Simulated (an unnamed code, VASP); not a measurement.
# SiCl in two plane-wave programs, part 2 of 3

One calculation is typed for both programs; each brings its own data sets. How far apart do they land? The cell is taken from a series of runs on this material, whose earlier steps may have relaxed, scaled, displaced or heated it; both programs get it as it stands.

VASP 6.6.1 and the unnamed code.

So far: The starting structure; the unnamed code: zone-centre phonons, PBEsol.

### 3. VASP: zone-centre phonons, PBEsol

Level of this step: PBEsol; plane waves and PAW (Cl, Si) (VASP).

The same cell, functional and mesh now go to VASP, with its own data sets.

Lines of VASP's logs that name or quote its potential files are left out.

Contents of INCAR:

```
SYSTEM = SiCl
PREC = Accurate
ENCUT = 500
EDIFF = 1E-08
NELM = 120
ISMEAR = 0
SIGMA = 0.01
LREAL = .FALSE.
ALGO = Normal
GGA = PS
NBANDS = 17
LORBIT = 11
LWAVE = .FALSE.
LCHARG = .FALSE.
ISIF = 2
LDIPOL = .TRUE.
IDIPOL = 3
DIPOL = 0.5 0.5 0.266
LVHAR = .TRUE.
IBRION = 8
LASPH = .TRUE.
GGA_COMPAT = .FALSE.
EFERMI = MIDGAP
NELMDL = -8
KPAR = 2
```

Contents of POSCAR:

```
SiCl
1.0
    3.9021010445     -0.0000029338      0.0000000000
   -1.9510479815      3.3793200995      0.0000000000
    0.0000000000      0.0000000000     33.6475233350
Cl Si
2 2
Direct
    0.0000000000      0.0000000000      0.1941062383
    0.3333333333      0.6666666667      0.3385852713
    0.0000000000      0.0000000000      0.2555769690
    0.3333333333      0.6666666667      0.2771145406
```

Contents of KPOINTS:

```
Automatic mesh
0
Gamma
9 9 1
0 0 0
```

PAW data sets: Cl and Si (PBE family, release 64).

Launch:

```bash
$ mpirun -np 2 vasp_std
```

The program printed:

```text
[banner, memory and clock lines left out]
running    2 mpi-ranks, on    1 nodes
 distrk:  each k-point on    1 cores,    2 groups
 distr:  one band on    1 cores,    1 groups

 POSCAR found type information on POSCAR ClSi
 POSCAR found :  2 types and       4 ions
|                                                                             |
|               ----> ADVICE to this user running VASP <----                  |
|                                                                             |
|     You enforced a specific xc type in the INCAR file but a different       |
|     [... a line on the potential file left out ...]
|     I HOPE YOU KNOW WHAT YOU ARE DOING!                                     |
|                                                                             |

 LDA part: xc-table for (Slater+PW92), standard interpolation
 POSCAR, INCAR and KPOINTS ok, starting setup
 FFT: planning ... GRIDC
 FFT: planning ... GRID_SOFT
 FFT: planning ... GRID
 WAVECAR not read
 entering main loop
       N       E                     dE             d eps       ncg     rms          rms(c)
DAV:   1     0.182595307945E+03    0.18260E+03   -0.64864E+03   408   0.847E+02
DAV:   2     0.152002503902E+02   -0.16740E+03   -0.16135E+03   687   0.161E+02
DAV:   3    -0.174356357850E+02   -0.32636E+02   -0.32478E+02   467   0.835E+01
DAV:   4    -0.184336176590E+02   -0.99798E+00   -0.99568E+00   575   0.188E+01
DAV:   5    -0.184494554972E+02   -0.15838E-01   -0.15834E-01   560   0.254E+00
DAV:   6    -0.184500619744E+02   -0.60648E-03   -0.60644E-03   615   0.471E-01
DAV:   7    -0.184500749276E+02   -0.12953E-04   -0.12953E-04   600   0.520E-02
DAV:   8    -0.184500753984E+02   -0.47077E-06   -0.47070E-06   631   0.804E-03    0.102E+01
DAV:   9    -0.181984548703E+02    0.25162E+00   -0.26608E-01   499   0.264E+00    0.583E+00
DAV:  10    -0.181188004597E+02    0.79654E-01   -0.25732E-01   565   0.270E+00    0.897E-01
DAV:  11    -0.181176952008E+02    0.11053E-02   -0.30418E-02   564   0.109E+00    0.518E-01
DAV:  12    -0.181178585893E+02   -0.16339E-03   -0.18258E-03   591   0.290E-01    0.230E-01
DAV:  13    -0.181177854092E+02    0.73180E-04   -0.93160E-04   505   0.181E-01    0.804E-02
DAV:  14    -0.181178242713E+02   -0.38862E-04   -0.19513E-04   588   0.907E-02    0.100E-01
[...]
DAV:  23    -0.181183996259E+02   -0.30668E-05   -0.42450E-08   564   0.764E-04    0.342E-04
DAV:  24    -0.181184002576E+02   -0.63168E-06   -0.20843E-09   468   0.216E-04    0.129E-04
DAV:  25    -0.181184009892E+02   -0.73164E-06   -0.93634E-09   427   0.351E-04    0.592E-05
DAV:  26    -0.181184013154E+02   -0.32620E-06   -0.22171E-09   428   0.183E-04    0.681E-05
DAV:  27    -0.181184014151E+02   -0.99730E-07    0.12252E-10   477   0.940E-05    0.508E-05
DAV:  28    -0.181184014540E+02   -0.38926E-07    0.57970E-10   467   0.432E-05    0.137E-05
DAV:  29    -0.181184014713E+02   -0.17225E-07    0.58213E-10   437   0.297E-05    0.207E-05
DAV:  30    -0.181184014799E+02   -0.85956E-08    0.59669E-10   380   0.219E-05
   1 F= -.18118401E+02 E0= -.18118401E+02  d E =0.000000E+00
 Linear response reoptimize wavefunctions to high precision
DAV:   1    -0.181184014817E+02   -0.18756E-08    0.61709E-10   440   0.989E-06
DAV:   2    -0.181184014817E+02    0.10004E-10    0.62653E-10   371   0.291E-06
 Linear response DOF=           4
 Linear response progress:
  Degree of freedom:   1/  4
       N       E                     dE             d eps       ncg     rms          rms(c)
RMM:   1    -0.188207006254E+00   -0.18821E+00    0.57045E-03  3204   0.276E+00
RMM:   2    -0.186579774975E+00    0.16272E-02   -0.29413E-03  2219   0.341E-01    0.697E-02
RMM:   3    -0.186633231214E+00   -0.53456E-04   -0.11600E-04  2250   0.731E-02    0.414E-02
RMM:   4    -0.186797245665E+00   -0.16401E-03   -0.40945E-05  2377   0.376E-02    0.753E-03
RMM:   5    -0.186810984387E+00   -0.13739E-04   -0.12287E-06  2480   0.755E-03    0.339E-03
RMM:   6    -0.186808325178E+00    0.26592E-05   -0.28452E-07  2454   0.296E-03    0.474E-04
RMM:   7    -0.186808790354E+00   -0.46518E-06   -0.14928E-08  2503   0.717E-04    0.221E-04
RMM:   8    -0.186809623901E+00   -0.83355E-06   -0.40745E-09  2428   0.329E-04    0.598E-05
RMM:   9    -0.186809159972E+00    0.46393E-06    0.13541E-09  2509   0.109E-04    0.132E-05
RMM:  10    -0.186809098698E+00    0.61274E-07   -0.27262E-08  2536   0.648E-05    0.817E-06
RMM:  11    -0.186809181922E+00   -0.83225E-07    0.16533E-08  2408   0.522E-05    0.319E-06
RMM:  12    -0.186809162160E+00    0.19763E-07    0.37637E-08  2600   0.472E-05    0.713E-07
RMM:  13    -0.186809162051E+00    0.10883E-09    0.35771E-08  2459   0.449E-05    0.319E-07
 first order change of Fermi-energy  -0.10777E+00
 force on displaced ion       1 direction 1 :  -0.549   0.000  -0.000
 Linear response progress:
  Degree of freedom:   2/  4
       N       E                     dE             d eps       ncg     rms          rms(c)
RMM:   1    -0.339504333744E+00   -0.33950E+00   -0.70320E-01  1156   0.331E+00
RMM:   2    -0.224935970287E+00    0.11457E+00   -0.32903E-02   699   0.989E-01    0.268E-01
RMM:   3    -0.223496154556E+00    0.14398E-02   -0.95563E-04   716   0.195E-01    0.126E-01
RMM:   4    -0.223721719713E+00   -0.22557E-03   -0.39106E-04   738   0.817E-02    0.493E-02
RMM:   5    -0.223768188511E+00   -0.46469E-04   -0.20012E-05   697   0.315E-02    0.181E-02
RMM:   6    -0.223826441241E+00   -0.58253E-04   -0.96110E-06   734   0.114E-02    0.955E-03
RMM:   7    -0.223900326337E+00   -0.73885E-04   -0.27858E-06   728   0.730E-03    0.318E-03
RMM:   8    -0.223937629701E+00   -0.37303E-04   -0.71293E-07   713   0.357E-03    0.158E-03
RMM:   9    -0.223977394398E+00   -0.39765E-04   -0.84729E-07   714   0.317E-03    0.660E-04
RMM:  10    -0.224003539398E+00   -0.26145E-04   -0.63416E-07   779   0.284E-03    0.309E-04
RMM:  11    -0.224014657025E+00   -0.11118E-04   -0.38512E-07   751   0.139E-03    0.204E-04
RMM:  12    -0.224020870075E+00   -0.62131E-05   -0.30026E-07   770   0.113E-03    0.101E-04
RMM:  13    -0.224023551280E+00   -0.26812E-05   -0.83329E-08   792   0.481E-04    0.767E-05
RMM:  14    -0.224024730359E+00   -0.11791E-05    0.20461E-08   775   0.370E-04    0.343E-05
[...]
RMM:  18    -0.224022802048E+00    0.60657E-06   -0.13783E-07   786   0.905E-05    0.514E-06
RMM:  19    -0.224022713062E+00    0.88986E-07   -0.19329E-07   746   0.517E-05    0.255E-06
RMM:  20    -0.224022536179E+00    0.17688E-06   -0.13564E-07   782   0.586E-05    0.177E-06
RMM:  21    -0.224022510027E+00    0.26152E-07   -0.21523E-07   730   0.450E-05    0.124E-06
RMM:  22    -0.224022499523E+00    0.10504E-07   -0.15078E-07   757   0.452E-05    0.311E-07
RMM:  23    -0.224022496574E+00    0.29486E-08   -0.14321E-07   732   0.434E-05    0.311E-07
RMM:  24    -0.224022501564E+00   -0.49896E-08   -0.12919E-07   728   0.432E-05    0.210E-07
RMM:  25    -0.224022505262E+00   -0.36979E-08   -0.14297E-07   708   0.430E-05    0.937E-08
 first order change of Fermi-energy   0.17435E+01
 force on displaced ion       1 direction 3 :   0.000   0.000 -24.724
 Linear response progress:
  Degree of freedom:   3/  4
       N       E                     dE             d eps       ncg     rms          rms(c)
RMM:   1    -0.208052210713E-01   -0.20805E-01   -0.66151E-03  3536   0.805E-01
RMM:   2    -0.173494215294E-01    0.34558E-02   -0.12739E-03  2272   0.203E-01    0.108E-01
RMM:   3    -0.172573373973E-01    0.92084E-04   -0.58676E-05  2346   0.432E-02    0.630E-02
RMM:   4    -0.172751676299E-01   -0.17830E-04   -0.35144E-05  2348   0.344E-02    0.618E-03
RMM:   5    -0.172696880703E-01    0.54796E-05   -0.12329E-06  2529   0.681E-03    0.289E-03
RMM:   6    -0.172616656141E-01    0.80225E-05   -0.11622E-07  2453   0.243E-03    0.506E-04
RMM:   7    -0.172634961075E-01   -0.18305E-05   -0.56491E-08  2555   0.896E-04    0.233E-04
RMM:   8    -0.172632212651E-01    0.27484E-06    0.21989E-08  2490   0.326E-04    0.592E-05
RMM:   9    -0.172631504243E-01    0.70841E-07    0.87873E-08  2589   0.107E-04    0.265E-05
RMM:  10    -0.172631505538E-01   -0.12951E-09    0.86763E-08  2399   0.627E-05    0.119E-05
 first order change of Fermi-energy   0.13736E+01
 force on displaced ion       3 direction 1 : -14.078  -0.001  -0.000
 Linear response progress:
  Degree of freedom:   4/  4
       N       E                     dE             d eps       ncg     rms          rms(c)
RMM:   1    -0.348303635318E-01   -0.34830E-01    0.20103E-02  1042   0.114E+00
RMM:   2    -0.298181061465E-01    0.50123E-02   -0.26984E-03   701   0.326E-01    0.307E-01
RMM:   3    -0.278379530572E-01    0.19802E-02   -0.25775E-03   758   0.182E-01    0.142E-01
RMM:   4    -0.275264910922E-01    0.31146E-03   -0.54285E-04   744   0.940E-02    0.514E-02
RMM:   5    -0.274992719429E-01    0.27219E-04   -0.78323E-05   725   0.403E-02    0.276E-02
RMM:   6    -0.275726447673E-01   -0.73373E-04   -0.56224E-05   740   0.359E-02    0.115E-02
RMM:   7    -0.275997159612E-01   -0.27071E-04   -0.39959E-06   726   0.942E-03    0.203E-03
RMM:   8    -0.276031270061E-01   -0.34110E-05   -0.87123E-07   707   0.294E-03    0.109E-03
RMM:   9    -0.276138967422E-01   -0.10770E-04   -0.87885E-07   703   0.300E-03    0.690E-04
RMM:  10    -0.276202564869E-01   -0.63597E-05   -0.39252E-07   745   0.255E-03    0.363E-04
RMM:  11    -0.276249668205E-01   -0.47103E-05    0.10531E-08   775   0.143E-03    0.229E-04
RMM:  12    -0.276277438646E-01   -0.27770E-05    0.13263E-07   753   0.111E-03    0.119E-04
RMM:  13    -0.276285429877E-01   -0.79912E-06    0.25789E-07   788   0.407E-04    0.773E-05
RMM:  14    -0.276291416124E-01   -0.59862E-06    0.11783E-07   767   0.287E-04    0.386E-05
RMM:  15    -0.276292475323E-01   -0.10592E-06    0.12810E-07   769   0.249E-04    0.375E-05
RMM:  16    -0.276292864125E-01   -0.38880E-07    0.14761E-07   791   0.156E-04    0.178E-05
RMM:  17    -0.276292176985E-01    0.68714E-07    0.10366E-07   780   0.548E-05    0.117E-05
RMM:  18    -0.276291006237E-01    0.11707E-06    0.62296E-08   791   0.509E-05    0.672E-06
RMM:  19    -0.276290492330E-01    0.51391E-07    0.62978E-08   779   0.268E-05    0.269E-06
RMM:  20    -0.276289809707E-01    0.68262E-07    0.72864E-08   790   0.276E-05    0.193E-06
RMM:  21    -0.276289679158E-01    0.13055E-07    0.63473E-08   729   0.144E-05    0.998E-07
RMM:  22    -0.276289605901E-01    0.73257E-08    0.71795E-08   705   0.128E-05    0.596E-07
 first order change of Fermi-energy  -0.43438E+01
 force on displaced ion       3 direction 3 :   0.000   0.000 -18.668
 Linear response finished
```

Hardware: 2 MPI ranks of Intel Xeon Platinum 8259CL at 2.50GHz (Skylake/Cascade Lake), shared host.

### A fault in the set-up: the dipole correction in a response run

The input of VASP's phonon run in step 3 combines linear response (IBRION = 8) with the dipole correction (LDIPOL). VASP doesn't warn of that, but in this version the combination can spoil the modes that move atoms along the normal. The modes show it: a free slab can be moved in any direction at no cost, so three of them must be zero, yet only two lie within 10 cm⁻¹ of zero.

The rerun leaves the dipole correction out. Changes to INCAR:

```diff
-LDIPOL = .TRUE.
-IDIPOL = 3
-DIPOL = 0.5 0.5 0.266
-LVHAR = .TRUE.
```

VASP rounds the bands to 20 for these ranks. The runs of the test:

| run | LDIPOL |
| --- | --- |
| first run | on |
| rerun | off |
| finite displacements | on |

The modes in cm⁻¹, with imaginary ones negative and each column sorted, so that a row need not be the same vibration throughout:

| no. | first run | rerun | finite displacements |
| --- | --- | --- | --- |
| 1 | -151.6 | -0.8 | -0.5 |
| 2 | -0.8 | -0.8 | -0.5 |
| 3 | -0.8 | -0.1 | 0.0 |
| 4 | 53.6 | 53.6 | 53.7 |
| 5 | 53.6 | 53.6 | 53.7 |
| 6 | 78.3 | 78.3 | 78.0 |
| 7 | 78.3 | 78.3 | 78.0 |
| 8 | 251.3 | 251.4 | 251.2 |
| 9 | 521.6 | 521.6 | 521.4 |
| 10 | 521.6 | 521.6 | 521.4 |
| 11 | 579.0 | 557.9 | 558.3 |
| 12 | 604.5 | 579.0 | 579.1 |

Finite displacements (IBRION = 6) are an independent check, and do work with the dipole correction. Row by row, the rerun and that check differ by at most 0.5 cm⁻¹. Differences are taken before rounding. The first run was on 2 MPI ranks of Intel Xeon Platinum 8259CL at 2.50GHz (Skylake/Cascade Lake), shared host. The new runs used another build of VASP 6.6.1, on 8 MPI ranks of AMD EPYC (Zen 4) in a virtual machine, shared host.

Row by row, the first run and the rerun differ most at no. 1 (-151.6 against -0.8 cm⁻¹), no. 11 (579.0 against 557.9 cm⁻¹) and no. 12 (604.5 against 579.0 cm⁻¹). The new values replace the first ones. The other numbers above are still those of the first settings.

(Part 2 of 3 ends here.)

[Lines on the potential files, build, host, timing and source positions are cut from VASP's logs without a mark.]

[Logs are printed without paths, hosts, clocks, repeated set-up lines and the standing remarks that a program may print on its own settings, such as how far it seeks lower states.]

[Hosts, paths, dates, database ids (printed as entryN), source tags and the programs' standing remarks are cut or masked in the printed files.]

[VASP runs that did not converge can be left out without a line of their own.]
